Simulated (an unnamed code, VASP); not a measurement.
# CdTe in two plane-wave programs, part 2 of 2

Wanted: the spread between two codes on one cell, functional and k mesh.

VASP 6.6.1 and the unnamed code.

So far: Starting point; VASP: G0W0 gap, PBE.

## Step 3: unnamed code: G0W0 gap, PBE

Level of this step: the unnamed code beside VASP: G0W0 on Kohn-Sham DFT, plane waves, PBE, G0W0 (unnamed code).

The unnamed code runs on its default PAW (the set named soft_2) files.

The same cell, functional and mesh now go to the unnamed code, which takes its cutoff from its data sets.

File input.yaml:

```yaml
crystal:
  lattice:
    - [0.0, 3.24, 3.24]
    - [3.24, 0.0, 3.24]
    - [3.24, 3.24, 0.0]
  atoms:
    - { symbol: Cd, position: [0.0, 0.0, 0.0] }
    - { symbol: Te, position: [0.25, 0.25, 0.25] }
hamiltonian:
  xc: pbe
  pseudopotentials: { kind: paw }
kpoints:
  mp_grid: { grid: [4, 4, 4] }
scf:
  occupations: { method: fixed }
gw:
  n_empty_bands: 199
  ecut_chi: 120.0
  qp_bands: [v2, c2]
  qp_kpoints: band_edges
  screening: { model: contour_deformation }
```

Command:

```
$ dft run input.yaml --threads 4 --pin off --max-ram 9216MiB --backend cpu --events-out ev --progress --plain --runs-dir out
```

Numbers of over 12 decimals in the logs are rounded to 6 here.

What it wrote:

```text
Engine: dft, aarch64-unknown-linux-gnu
Pseudopotentials: kind: paw
Pseudopotential: Cd, paw, valence charge 20, recommended cutoff 420 eV (normal), Cd.paw
Pseudopotential: Te, paw, valence charge 16, recommended cutoff 420 eV (normal), Te.paw
Functional definition: PBE
  parameter kappa = 0.804
  parameter beta = 0.066725
  exchange = pbe_x(kappa = kappa, mu = beta*pi^2/3)
  correlation = pbe_c(beta = beta)
Crystal: 2 atoms, lattice volume = 68.024 Å³
Basis set: ecut = 420 eV, 1363 PW (Γ)
Bands: 22, of which v1, the nominal top of the filled ones, is band 18 counted from 1 (17 counted from 0)
Symmetry: 24 space group operations
Space group: F-43m (ITA 216), of the structure as read, at distance tolerance 4.1e-5 Å
k-points: 8 of 64 (time reversal used)
Non-local potential: Cd, projectors of the file, l = 0: 3, l = 1: 2, l = 2: 2, l = 3: 1
Non-local potential: Te, projectors of the file, l = 0: 2, l = 1: 2, l = 2: 2, l = 3: 2
PAW form: soft (Blöchl's): semilocal exchange-correlation on the pseudo side does not see the compensation charge
PAW one-centre angular grid: Cd, 590 points (default); XC on 64 Gauss nodes
PAW one-centre angular grid: Te, 590 points (default); XC on 64 Gauss nodes
Initial density: superposition of atomic densities (neutral atoms: chi_scale 0, normalization atom), corrected by the library's trained network
Initial wavefunctions: pseudopotential atomic-orbital guess
Functional: x = pbe(κ = 0.804, μ = 0.219515), c = pbe(β = 0.066725)
SCF iter   1: F=—  HF=-15235.242811 eV  |F-HF|=—  |Δ(HF+E_count)|=         —  Δρ=6.83e-4  dr2=5.87e-4  ethr=1.77e-3  ⟨swp⟩=4.9  Hψ=686  notcnv=0  defer=14
preconditioner: auto → none  [insulator: Δε(μ)=0.753 eV  Ē_g=11.373 eV  n_scr=14 (ndim 8)  ℏωp=19.1 eV  f_vac=0.191  ε∞_Penn≈3.8]
SCF iter   2: F=—  HF=-15235.242897 eV  |F-HF|=—  |Δ(HF+E_count)|=   8.62e-5  Δρ=3.05e-4  dr2=5.50e-5  ethr=1.63e-6  ⟨swp⟩=4.1  Hψ=497  notcnv=0  defer=12
SCF iter   3: F=—  HF=-15235.242932 eV  |F-HF|=—  |Δ(HF+E_count)|=   3.45e-5  Δρ=1.04e-4  dr2=5.48e-6  ethr=1.53e-7  ⟨swp⟩=2.0  Hψ=320  notcnv=0  defer=12
SCF iter   4: F=—  HF=-15235.242954 eV  |F-HF|=—  |Δ(HF+E_count)|=   2.25e-5  Δρ=4.29e-5  dr2=9.66e-7  ethr=1.52e-8  ⟨swp⟩=2.0  Hψ=253  notcnv=0  defer=14
iter 5 did not close the SCF: its close was put off for the readings that it lacked (scf_convergence_deferred on its scf_iter line)
SCF iter   5: F=-15235.242962 eV  HF=-15235.242962 eV  |F-HF|=4.22e-7  |Δ(HF+E_count)|=   8.02e-6  Δρ=9.16e-6  dr2=4.61e-8  ethr=2.68e-9  ⟨swp⟩=2.0  Hψ=251  notcnv=0  defer=16
SCF iter   6: F=-15235.242963 eV  HF=-15235.242963 eV  |F-HF|=3.51e-9  |Δ(HF+E_count)|=   4.90e-7  Δρ=1.06e-6  dr2=1.16e-9  ethr=1.28e-10  ⟨swp⟩=4.6  Hψ=689  notcnv=0
SCF 1 converged in 6 iterations: F = -15235.242963 eV  dr2 = 1.16e-9
  greatest PAW one-centre occupation: 1.000 electrons in one spin orbital (limit 2), on the Cd atom at site 0 (counted from 0), in its partial waves of l = 0
NSCF: frozen V_eff on 8 k-points
G₀W₀ screening: q 1/8
G₀W₀ screening: q 2/8 (q-point 5)
G₀W₀ screening: q 3/8 (q-point 6)
G₀W₀ screening: q 4/8 (q-point 2)
G₀W₀ screening: q 5/8 (q-point 4)
G₀W₀ screening: q 6/8 (q-point 8)
G₀W₀ screening: q 7/8 (q-point 3)
G₀W₀ screening: q 8/8 (q-point 7)
G₀W₀ self-energy: k 1/5
G₀W₀ self-energy: k 2/5
G₀W₀ self-energy: k 3/5
G₀W₀ self-energy: k 4/5
G₀W₀ self-energy: k 5/5
NSCF: frozen V_eff on 1 k-points
SCF converged after 6 iterations
Free energy (F): -15235.242963 eV
Harris-Foulkes:  -15235.242963 eV  (|F-HF|=3.51e-9)
Internal energy: -15235.242963 eV  (E = F + TS)
E sigma→0 (E₀):  -15235.242963 eV
Fermi energy:    7.493305 eV
--- Per-component energies (eV) ---
  E_band       = -788.927521
  E_kinetic    = 685.965725
  E_local      = -5419.153341  (includes V_loc(G=0)·N_el)
  E_nonlocal   = -276.664330
  E_hartree    = 2733.827812
  E_xc         = -301.206715
  E_vxc        = -326.025417  (∫ρ·V_xc dr)
  E_paw        = -8745.987678  (= ΣΔE_a)
  E_vpaw       = -920.707399  (= ΣTr[D̂ρ^β])
  E_aug_tail   = -0.000149  (compensation charges beyond the density's cutoff)
  E_ewald      = -3912.024287
  E_smearing   = -0.000000  (= −TS)
  E_closure    = -0.000000  (closes the sum)
  Σ components = -15235.242963   (vs F -15235.242963, Δ=0.00e0)
--- Band table (eV; the first three rows and the last of 8) ---
  k-point 0: bands = [... 14 lower, -0.5564, 7.4933, 7.4933, 7.4933, 8.2549, 12.0932, 12.0932, 12.0932]
  k-point 1: bands = [... 14 lower, -0.5568, 4.7640, 7.0639, 7.0639, 9.4755, 12.6447, 12.6447, 12.8540]
  k-point 2: bands = [... 14 lower, -0.1996, 3.0635, 6.7169, 6.7169, 9.3049, 12.6857, 12.6857, 14.5530]
  k-point 7: bands = [... 14 lower, 0.0230, 3.3010, 5.1687, 5.2940, 11.7422, 12.1727, 13.0480, 13.8033]
--- G₀W₀: contour deformation, 8 samples at zero and on the imaginary axis and 2 off it, 64 q-points, 199 empty bands' worth ---
  eigenvalues of the whole cell's RPA ε∞ on this k-mesh (on a slab, of 1 + 4πα/V) = 26.1151, 26.1151, 26.1151; static W/v taken at q = 0 is 0.038292
  bands read: the sum over 217 bands ends inside a degenerate multiplet in 1 slot, whose members it reads at an even weight; the widest, k=1: bands 217 to 218 (counted from 1) at 1/2 each
  gw.qp_kpoints: band_edges: 5 of 8 stored k-points solved, in 1 pass; an edge of the gap read off the rows below is read off those points alone
    valence top: of the k-points left out ik 5 came nearest to being solved in a further pass, in band 18 (counted from 1, as in the quasiparticle table): it holds the edge there only if its correction is more favourable than any solved in that band by at least 0.807 eV; those differ by 0.111 eV
    conduction bottom: of the k-points left out ik 4 came nearest to being solved in a further pass, in band 19 (counted from 1, as in the quasiparticle table): it holds the edge there only if its correction is more favourable than any solved in that band by at least 1.958 eV; those differ by 0.270 eV
    ik  band        ε_KS         Σx   Σc(E_QP)       V_xc       Z   E_QP_lin       E_QP  E_QP is
     0    17      7.4933   -17.9153     1.5193   -15.8818  0.7368     6.9591     6.9791  root
     0    18      7.4933   -17.9153     1.5193   -15.8818  0.7368     6.9591     6.9791  root
     0    19      8.2549    -9.3458    -3.8693   -13.3112  0.7586     8.3515     8.3511  root
     0    20     12.0932    -6.6148    -4.1695   -10.8472  0.7406    12.1563    12.1561  root
     1    17      7.0639   -17.2942     1.6139   -15.1350  0.7335     6.4945     6.5186  root
     1    18      7.0639   -17.2942     1.6139   -15.1350  0.7335     6.4945     6.5186  root
     1    19      9.4755    -8.7018    -3.9044   -12.6953  0.7527     9.5649     9.5645  root
     1    20     12.6447    -6.7352    -4.3059   -11.1138  0.7353    12.7177    12.7174  root
     2    17      6.7169   -16.9106     1.7275   -14.6120  0.7298     6.1178     6.1458  root
     2    18      6.7169   -16.9106     1.7275   -14.6120  0.7298     6.1178     6.1458  root
     2    19      9.3049    -8.3643    -3.8648   -12.3052  0.7553     9.3812     9.3809  root
     2    20     12.6857    -6.5003    -4.2305   -10.7698  0.7349    12.7247    12.7246  root
     3    17      6.4056   -16.4565     1.7875   -14.0845  0.7267     5.7903     5.8211  root
     3    18      6.4056   -16.4565     1.7875   -14.0845  0.7267     5.7903     5.8211  root
     3    19     10.4297    -8.8765    -3.9983   -12.9953  0.7450    10.5508    10.5501  root
     3    20     10.8230    -6.4731    -3.8713   -10.2715  0.7554    10.7504    10.7500  root
     6    17      5.6269   -15.6794     2.0667   -12.9877  0.7148     4.9613     5.0018  root
     6    18      5.6269   -15.6794     2.0667   -12.9877  0.7148     4.9613     5.0018  root
     6    19     10.0947    -5.9079    -3.6143    -9.3728  0.7623     9.9464     9.9453  root
     6    20     10.1631    -8.0919    -3.8082   -11.9388  0.7517    10.2020    10.2019  root
```

It took 26 s on 4 threads of Arm Neoverse V1, shared host; peak memory 0.82 GiB; 98 s of CPU time.

## Step 4: Side by side

Known differences besides the potentials themselves: the two programs' PAW sets differ in cores and partial waves; the data sets hold 36 valence electrons in the unnamed code (default PAW (the set named soft_2) files) and 18 in VASP; the cutoff is 420 eV in the unnamed code and 300 eV in VASP; VASP leaves aspherical gradient terms in its spheres out (LASPH is not set), the unnamed code keeps them; the unnamed code integrates over frequency by contour deformation, VASP on a grid of NOMEGA points. Total energies have different zeros and are not compared.

Compared:

```
                 quantity  unnamed  VASP  difference
G0W0 gap on the mesh (eV)    1.39  1.46       -0.07
    PBE gap under it (eV)    0.76  0.75       +0.01
```

## Step 5: Results

| Quantity | Value |
| --- | --- |
| difference in G0W0 gap on the mesh (G0W0 gap, PBE) | -0.071 eV |

**Reading.** The difference in G0W0 gap on the mesh is -0.071 eV (G0W0 gap, PBE), within the 0.15 eV picked in this series as the mark of a large difference. Such differences can come from data sets, numerical settings and the points named under the comparisons, not from the functional's error against experiment.

[Lines on the potential files, build, host, timing and source positions are cut from VASP's logs without a mark.]

[Logs are printed without paths, hosts, clocks, repeated set-up lines and the standing remarks that a program may print on its own settings, such as how far it seeks lower states.]

[Hosts, paths, dates, database ids (printed as entryN), source tags and the programs' standing remarks are cut or masked in the printed files.]
